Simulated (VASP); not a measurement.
# SiGe (R-3m) in VASP: G0W0 quasiparticle levels with r2SCAN

Aim: the G0W0 quasiparticle levels of SiGe with r2SCAN.

All numbers are computed with VASP 6.6.1; they aren't measurements. Logs are shortened: lines on timing, memory, paths and dates and some standing lists are left out, and cuts for length are marked.

### Step 1. The cell of the first run

Symmetry: R-3m, No. 166, trigonal system. Conventional cell: a = 3.925 Å, b = 3.925 Å, c = 19.232 Å, α = 90.00°, β = 90.00°, γ = 120.00°. Si (site symmetry 3m) has 3 Si at 2.39 Å and 1 Ge at 2.40 Å within 3.2 Å. Within 3.2 Å of Ge (site symmetry 3m) lie 1 Si at 2.40 Å and 3 Ge at 2.42 Å.

### Step 2. G0W0 quasiparticle levels, r2SCAN

Contents of POSCAR:

```
SiGe
1.0
    1.9627184943      1.1331760510      6.4105976066
   -1.9627184943      1.1331760510      6.4105976066
    0.0000000000     -2.2663521021      6.4105976066
Si Ge
2 2
Direct
    0.1861189418      0.1861189418      0.1861189418
    0.8138810582      0.8138810582      0.8138810582
    0.6889769731      0.6889769731      0.6889769731
    0.3110230269      0.3110230269      0.3110230269
```

Contents of INCAR.step1:

```
SYSTEM = SiGe
ALGO = Normal ; EDIFF = 1E-8
ENCUT = 500 ; ISMEAR = 0
LASPH = .TRUE. ; LCHARG = .FALSE.
LMIXTAU = .TRUE. ; LREAL = .FALSE.
LWAVE = .TRUE. ; METAGGA = R2SCAN
NELM = 60 ; PREC = Accurate
SIGMA = 0.01
```

Contents of INCAR.step2:

```
SYSTEM = SiGe
ALGO = Exact ; EDIFF = 1E-8
ENCUT = 500 ; ISMEAR = 0
ISTART = 1 ; LASPH = .TRUE.
LCHARG = .FALSE. ; LMIXTAU = .TRUE.
LOPTICS = .TRUE. ; LREAL = .FALSE.
LWAVE = .TRUE. ; METAGGA = R2SCAN
NBANDS = 487 ; NELM = 1
PREC = Accurate ; SIGMA = 0.01
```

Contents of INCAR.step3:

```
SYSTEM = SiGe
ALGO = EVGW0 ; EDIFF = 1E-8
ENCUT = 500 ; ENCUTGW = 180.0
ISMEAR = 0 ; ISTART = 1
LASPH = .TRUE. ; LCHARG = .FALSE.
LMIXTAU = .TRUE. ; LREAL = .FALSE.
LWAVE = .FALSE. ; METAGGA = R2SCAN
NBANDS = 487 ; NBANDSGW = 26
NELMGW = 1 ; NOMEGA = 48
PREC = Accurate ; PRECFOCK = Fast
SIGMA = 0.01
```

Contents of KPOINTS:

```
k-points
0
G
  4 4 4
  0 0 0
```

Potentials or basis: VASP PAW PBE potentials, release 64 (Si_GW, Ge_d_GW).

The run is started by

```console
cat potpaw_PBE.64/Si_GW/POTCAR potpaw_PBE.64/Ge_d_GW/POTCAR > POTCAR
cp INCAR.step1 INCAR
mpirun -np 1 vasp_std > vasp.out
cp INCAR.step2 INCAR
mpirun -np 1 vasp_std > vasp.out
cp INCAR.step3 INCAR
mpirun -np 1 vasp_std > vasp.out
```

OUTCAR:

```text
SYSTEM = SiGe
   EDIFF = 1E-8
   ENCUT = 500
   ENCUTGW = 180.0
   ISMEAR = 0
   ISTART = 1
   LASPH = .TRUE.
   LREAL = .FALSE.
   METAGGA = R2SCAN
   NELMGW = 1
   PREC = Accurate
   PRECFOCK = Fast

 ion  position               nearest neighbor table
   1  0.186  0.186  0.186-   2 2.39   2 2.39   2 2.39   4 2.40
   2  0.814  0.814  0.814-   1 2.39   1 2.39   1 2.39   3 2.40
   3  0.689  0.689  0.689-   2 2.40   4 2.42   4 2.42   4 2.42
   4  0.311  0.311  0.311-   1 2.40   3 2.42   3 2.42   3 2.42

  LATTYP: Found a trigonal (rhomboedric) cell.
 ALAT       =     6.7994200873
 COS(alpha) =     0.8333511668

  Lattice vectors:

 A1 = (   1.9627184943,   1.1331760510,   6.4105976066)
 A2 = (  -1.9627184943,   1.1331760510,   6.4105976066)
 A3 = (   0.0000000000,  -2.2663521021,   6.4105976066)

Analysis of symmetry for initial positions (statically):
=====================================================================
 Subroutine PRICEL returns:
 Original cell was already a primitive cell.

 Routine SETGRP: Setting up the symmetry group for a
 trigonal (rhombohedral) supercell.

 Subroutine GETGRP returns: Found 12 space group operations
 (whereof 12 operations were pure point group operations)
 out of a pool of 12 trial point group operations.

The static configuration has the point symmetry D_3d.

Analysis of symmetry for dynamics (positions and initial velocities):
=====================================================================
 Subroutine PRICEL returns:
 Original cell was already a primitive cell.

 Routine SETGRP: Setting up the symmetry group for a
 trigonal (rhombohedral) supercell.

 Subroutine GETGRP returns: Found 12 space group operations
 (whereof 12 operations were pure point group operations)
 out of a pool of 12 trial point group operations.

The dynamic configuration has the point symmetry D_3d.

 Subroutine INISYM returns: Found 12 space group operations
 (whereof 12 operations are pure point group operations),
 and found     1 'primitive' translations

----------------------------------------------------------------------------------------

                                     Primitive cell

  volume of cell :      85.5471

  direct lattice vectors                    reciprocal lattice vectors
     1.962718494  1.133176051  6.410597607     0.254748708  0.147079235  0.051997232
    -1.962718494  1.133176051  6.410597607    -0.254748708  0.147079235  0.051997232
     0.000000000 -2.266352102  6.410597607     0.000000000 -0.294158470  0.051997232

  length of vectors
     6.799420087  6.799420087  6.799420087     0.298718794  0.298718794  0.298718794

  position of ions in fractional coordinates (direct lattice)
     0.186118942  0.186118942  0.186118942
     0.813881058  0.813881058  0.813881058
     0.688976973  0.688976973  0.688976973
     0.311023027  0.311023027  0.311023027

  ion indices of the primitive-cell ions
   primitive index   ion index
                 1           1
                 2           2
                 3           3
                 4           4

----------------------------------------------------------------------------------------

 KPOINTS: k-points

Automatic generation of k-mesh.
 Grid dimensions read from file:
 generate k-points for:    4    4    4

 Generating k-lattice:

  Cartesian coordinates                     Fractional coordinates (reciprocal lattice)
     0.063687177  0.036769809  0.012999308     0.250000000  0.000000000  0.000000000
    -0.063687177  0.036769809  0.012999308     0.000000000  0.250000000  0.000000000
     0.000000000 -0.073539617  0.012999308     0.000000000  0.000000000  0.250000000

  Length of vectors
     0.074679698  0.074679698  0.074679698

  Shift w.r.t. Gamma in fractional coordinates (k-lattice)
     0.000000000  0.000000000  0.000000000

 Subroutine IBZKPT returns following result:
 ===========================================

 Found     13 irreducible k-points:

 Following reciprocal coordinates:
            Coordinates               Weight
  0.000000  0.000000  0.000000      1.000000
  0.250000 -0.000000  0.000000      6.000000
  0.500000 -0.000000  0.000000      3.000000
  0.250000  0.250000  0.000000      6.000000
  0.500000  0.250000  0.000000     12.000000
 -0.250000  0.250000  0.000000      6.000000
  0.500000  0.500000  0.000000      3.000000
  0.250000  0.250000  0.250000      2.000000
  0.500000  0.250000  0.250000      6.000000
 -0.250000  0.250000  0.250000      6.000000
  0.500000  0.500000  0.250000      6.000000
 -0.250000  0.500000  0.250000      6.000000
  0.500000  0.500000  0.500000      1.000000
   k-points           NKPTS =     13   k-points in BZ     NKDIM =     64   number of bands    NBANDS=    487
   number of dos      NEDOS =    301   number of ions     NIONS =      4
   total plane-waves  NPLWV = 125000
   dimension x,y,z NGX =    50 NGY =   50 NGZ =   50
   dimension x,y,z NGXF=   100 NGYF=  100 NGZF=  100
   ions per type =               2   2
   NGX,Y,Z   is equivalent  to a cutoff of  12.23, 12.23, 12.23 a.u.
   NGXF,Y,Z  is equivalent  to a cutoff of  24.45, 24.45, 24.45 a.u.
 SYSTEM =  SiGe
   PREC   = accura    normal or accurate (medium, high low for compatibility)
   ISTART =      1    job   : 0-new  1-cont  2-samecut
   ICHARG =      0    charge: 1-file 2-atom 10-const
   ISPIN  =      1    spin polarized calculation?
   LNONCOLLINEAR =      F non collinear calculations
   LSORBIT =      F    spin-orbit coupling
   LASPH  =      T    aspherical Exc in radial PAW
   ENCUT  =  500.0 eV  36.75 Ry    6.06 a.u.  12.40 12.40 12.40*2*pi/ulx,y,z
   NELM   =     60;   NELMIN=  2; NELMDL=  0     # of ELM steps
   EDIFF  = 0.1E-07   stopping-criterion for ELM
   LREAL  =      F    real-space projection
   EDIFFG = 0.1E-06   stopping-criterion for IOM
   NSW    =      0    number of steps for IOM
   IBRION =     -1    ionic relax: 0-MD 1-quasi-New 2-CG
   NFREE  =      0    steps in history (QN), initial steepest desc. (CG)
   ISIF   =      0    stress and relaxation
   ISYM   =      3    0-nonsym 1-usesym 2-fastsym
   POTIM  = 0.5000    time-step for ionic-motion
   TEBEG  =    0.0;   TEEND  =   0.0 temperature during run
   PSTRESS=    0.0 pullay stress
   NELECT =      36.0000    total number of electrons
   NUPDOWN=      -1.0000    fix difference up-down
   EMIN   =  10.00;   EMAX   =-10.00  energy-range for DOS
   EFERMI =   0.00;   METHOD = LEGACY
   ISMEAR =     0;   SIGMA  =   0.01  broadening in eV -4-tet -1-fermi 0-gaus
   EFERMI_NEDOS =   21; number of points for ismear=-14 and -15
   IALGO  =     38    algorithm
   IMIX   =      4    mixing-type and parameters
     AMIX     =   0.40;   BMIX     =  1.00
     AMIX_MAG =   1.60;   BMIX_MAG =  1.00
  volume/ion in A,a.u.               =      21.39       144.33
  Fermi-wavevector in a.u.,A,eV,Ry     =   1.226800  2.318317 20.477305  1.505039
  Thomas-Fermi vector in A             =   2.361788
   LORBIT       =      0    0 simple, 1 ext, 2 COOP (PROOUT), +10 PAW based schemes
   METAGGA = R2SCAN    functional components
   LHFCALC =     T    Hartree Fock is set to
   PRECFOCK=fast      Normal, Fast or Accurate (Low or Medium for compatibility)
   ENCUT4O =  -1.0   cutoff for four orbital integrals eV
   NKREDX  =     1    reduce k-point grid by
   NKREDY  =     1    reduce k-point grid by
   NKREDZ  =     1    reduce k-point grid by
   AEXX    =    1.0000 exact exchange contribution
   HFSCREEN=    0.0000 screening length (either q_TF or 0.3 A-1)
   HFSCREENC=   0.0000 screening length for correlation (either q_TF or 0.3 A-1)
   ENCUTFOCK=  -1.0 apply spherical cutoff to Coloumb kernel
   IVDW    =     0    specifies the selected vdW correction
   LEPSILON=     F    determine dielectric tensor
   LRPA    =     F    only Hartree local field effects (RPA)
   LRPAFORCE           =     F    calculate RPA forces
   ENCUTGW             = 180.0    cutoff for response function in eV
   ENCUTGWSOFT         = 144.0    soft cutoff for Coulomb kernel in GW response function in eV
   ENCUTLF             =  -1.0    cutoff for local field effects
   NELMGW              =     1    number of iterations in solving QP/BSE equation
   NELMHF              =     1    number of iterations in the inner HF iteration
   NKREDLFX            =     1    NKREDLFY  =   1   NKREDLFZ  =   1
 non-spin polarized calculation
 Gauss-broadening in eV      SIGMA  =   0.01
  energy-cutoff  :      500.00
  volume of cell :       85.55
 maximum number of plane-waves:      2184
 NGX is ok and might be reduce to    50
  NGX = 28; NGY = 28; NGZ = 28
   NGX = 25   NGY = 25   NGZ = 25
 maximum number of plane-waves:       501

 QP shifts <psi_nk| G(iteration)W_0 |psi_nk>: iteration 1
 for sc-GW calculations column KS-energies equals QP-energies in previous step
 and V_xc(KS)=  KS-energies - (<T + V_ion + V_H > + <T+V_H+V_ion>^1  + <V_x>^1)

 k-point   1 :       0.0000    0.0000    0.0000
  band No.  KS-energies  QP-energies   sigma(KS)   V_xc(KS)     V^pw_x(r,r')   Z            occupation Imag(sigma)

      1     -21.2222     -23.4948     -27.4969     -24.1487     -38.0290       0.6787       2.0000       0.3097
      2     -21.2222     -23.4948     -27.4969     -24.1487     -38.0290       0.6787       2.0000       0.3097
      3     -21.1348     -23.4150     -27.5394     -24.1700     -38.0499       0.6768       2.0000       0.3098
      4     -21.1348     -23.4150     -27.5394     -24.1700     -38.0499       0.6768       2.0000       0.3098
      5     -21.0662     -23.3564     -27.6199     -24.2492     -38.1218       0.6794       2.0000       0.3056
      6     -21.0662     -23.3564     -27.6199     -24.2492     -38.1218       0.6794       2.0000       0.3056
[... 18 lines left out ...]
     25       7.8252       7.8695      -9.9738     -10.0314      -5.5183       0.7685       0.0000      -0.1962
     26      11.7006      11.1849      -7.8939      -7.2326      -2.5999       0.7798       0.0000      -0.3478

 k-point   2 :       0.2500   -0.0000    0.0000
  band No.  KS-energies  QP-energies   sigma(KS)   V_xc(KS)     V^pw_x(r,r')   Z            occupation Imag(sigma)

      1     -21.2323     -23.5012     -27.4907     -24.1421     -38.0242       0.6776       2.0000       0.3126
      2     -21.2186     -23.4884     -27.4895     -24.1431     -38.0218       0.6783       2.0000       0.3147
      3     -21.1289     -23.4059     -27.5459     -24.1830     -38.0562       0.6771       2.0000       0.3120
      4     -21.0993     -23.3888     -27.5832     -24.2069     -38.0887       0.6781       2.0000       0.2999
      5     -21.0862     -23.3753     -27.6034     -24.2318     -38.1107       0.6789       2.0000       0.3053
      6     -21.0349     -23.3364     -27.6567     -24.2722     -38.1548       0.6800       2.0000       0.3001
[... 318 lines left out ...]
     25      10.6129      10.5092     -10.2725     -10.1363      -5.2331       0.7618       0.0000      -0.2829
     26      10.8342      10.7516     -10.3469     -10.2374      -5.0772       0.7548       0.0000      -0.3164

 k-point  13 :       0.5000    0.5000    0.5000
  band No.  KS-energies  QP-energies   sigma(KS)   V_xc(KS)     V^pw_x(r,r')   Z            occupation Imag(sigma)

      1     -21.2225     -23.4899     -27.4962     -24.1494     -38.0282       0.6775       2.0000       0.3096
      2     -21.2225     -23.4899     -27.4962     -24.1494     -38.0282       0.6775       2.0000       0.3096
      3     -21.1348     -23.4133     -27.5377     -24.1701     -38.0485       0.6766       2.0000       0.3099
      4     -21.1348     -23.4133     -27.5377     -24.1701     -38.0485       0.6766       2.0000       0.3099
      5     -21.0662     -23.3567     -27.6190     -24.2493     -38.1208       0.6797       2.0000       0.3057
      6     -21.0662     -23.3567     -27.6190     -24.2493     -38.1208       0.6797       2.0000       0.3057
[... 18 lines left out ...]
     25      10.4711      10.3301     -10.5222     -10.3341      -5.1925       0.7499       0.0000      -0.2958
     26      10.9500      10.8106     -10.8234     -10.6388      -5.3800       0.7553       0.0000      -0.3406
```

Run time: 2.8 h. Hardware: 1 thread of Intel Xeon Platinum 8259CL at 2.50GHz (Skylake/Cascade Lake), shared host; peak memory 1.9 GiB.

Results:

| Item | Value |
| --- | --- |
| Quasiparticle gap | 1.18 eV |
| Least direct quasiparticle gap | 1.41 eV |
| Band gap of the starting levels on the mesh | 0.78 eV |
| Least direct gap of the starting levels on the mesh | 0.82 eV |

Caveat: the k points lie up to 0.47 Å⁻¹ apart; screening cutoff and mesh are small and nothing is extrapolated, so the quasiparticle values aren't converged.

Checking the settings:

The output of the VASP run above holds a warning:

```
Automatic setting of frequency mesh for GW failed. Frequency mesh
properly not suitable for determining QP energies. Consider
increasing number of kpoints.
```

The frequency grid, with NOMEGA = 48 and OMEGAMAX left to VASP, is too coarse for a Kohn–Sham gap of 0.78 eV. The warning speaks of k-points, but it appears when OMEGAMAX/NOMEGA is more than about half the Kohn–Sham gap, and a denser frequency grid ends it on the same k mesh.

The run was repeated with these lines in the INCAR, all else as before:

```
NOMEGA = 96
OMEGAMAX = 30
```

The warning no longer appears. A third run, with NOMEGA = 192, tests whether that is enough.

|  | first run | second run | third run |
| --- | --- | --- | --- |
| quasiparticle gap (eV) | 1.18 | 1.17 | 1.15 |
| least direct quasiparticle gap (eV) | 1.41 | 1.40 | 1.38 |

Here the coarse grid did little harm: the three values of the gap lie within 0.03 eV, and those of the direct gap within 0.03 eV. That could only be known by checking. The k mesh, the bands and the response cutoff are unchanged, so this says nothing about their convergence.

All runs used VASP 6.6.1, the later ones in a build with local bug fixes that don't change this comparison. The second took 133 min on one core of an Intel Xeon 6975P-C, on a shared host.
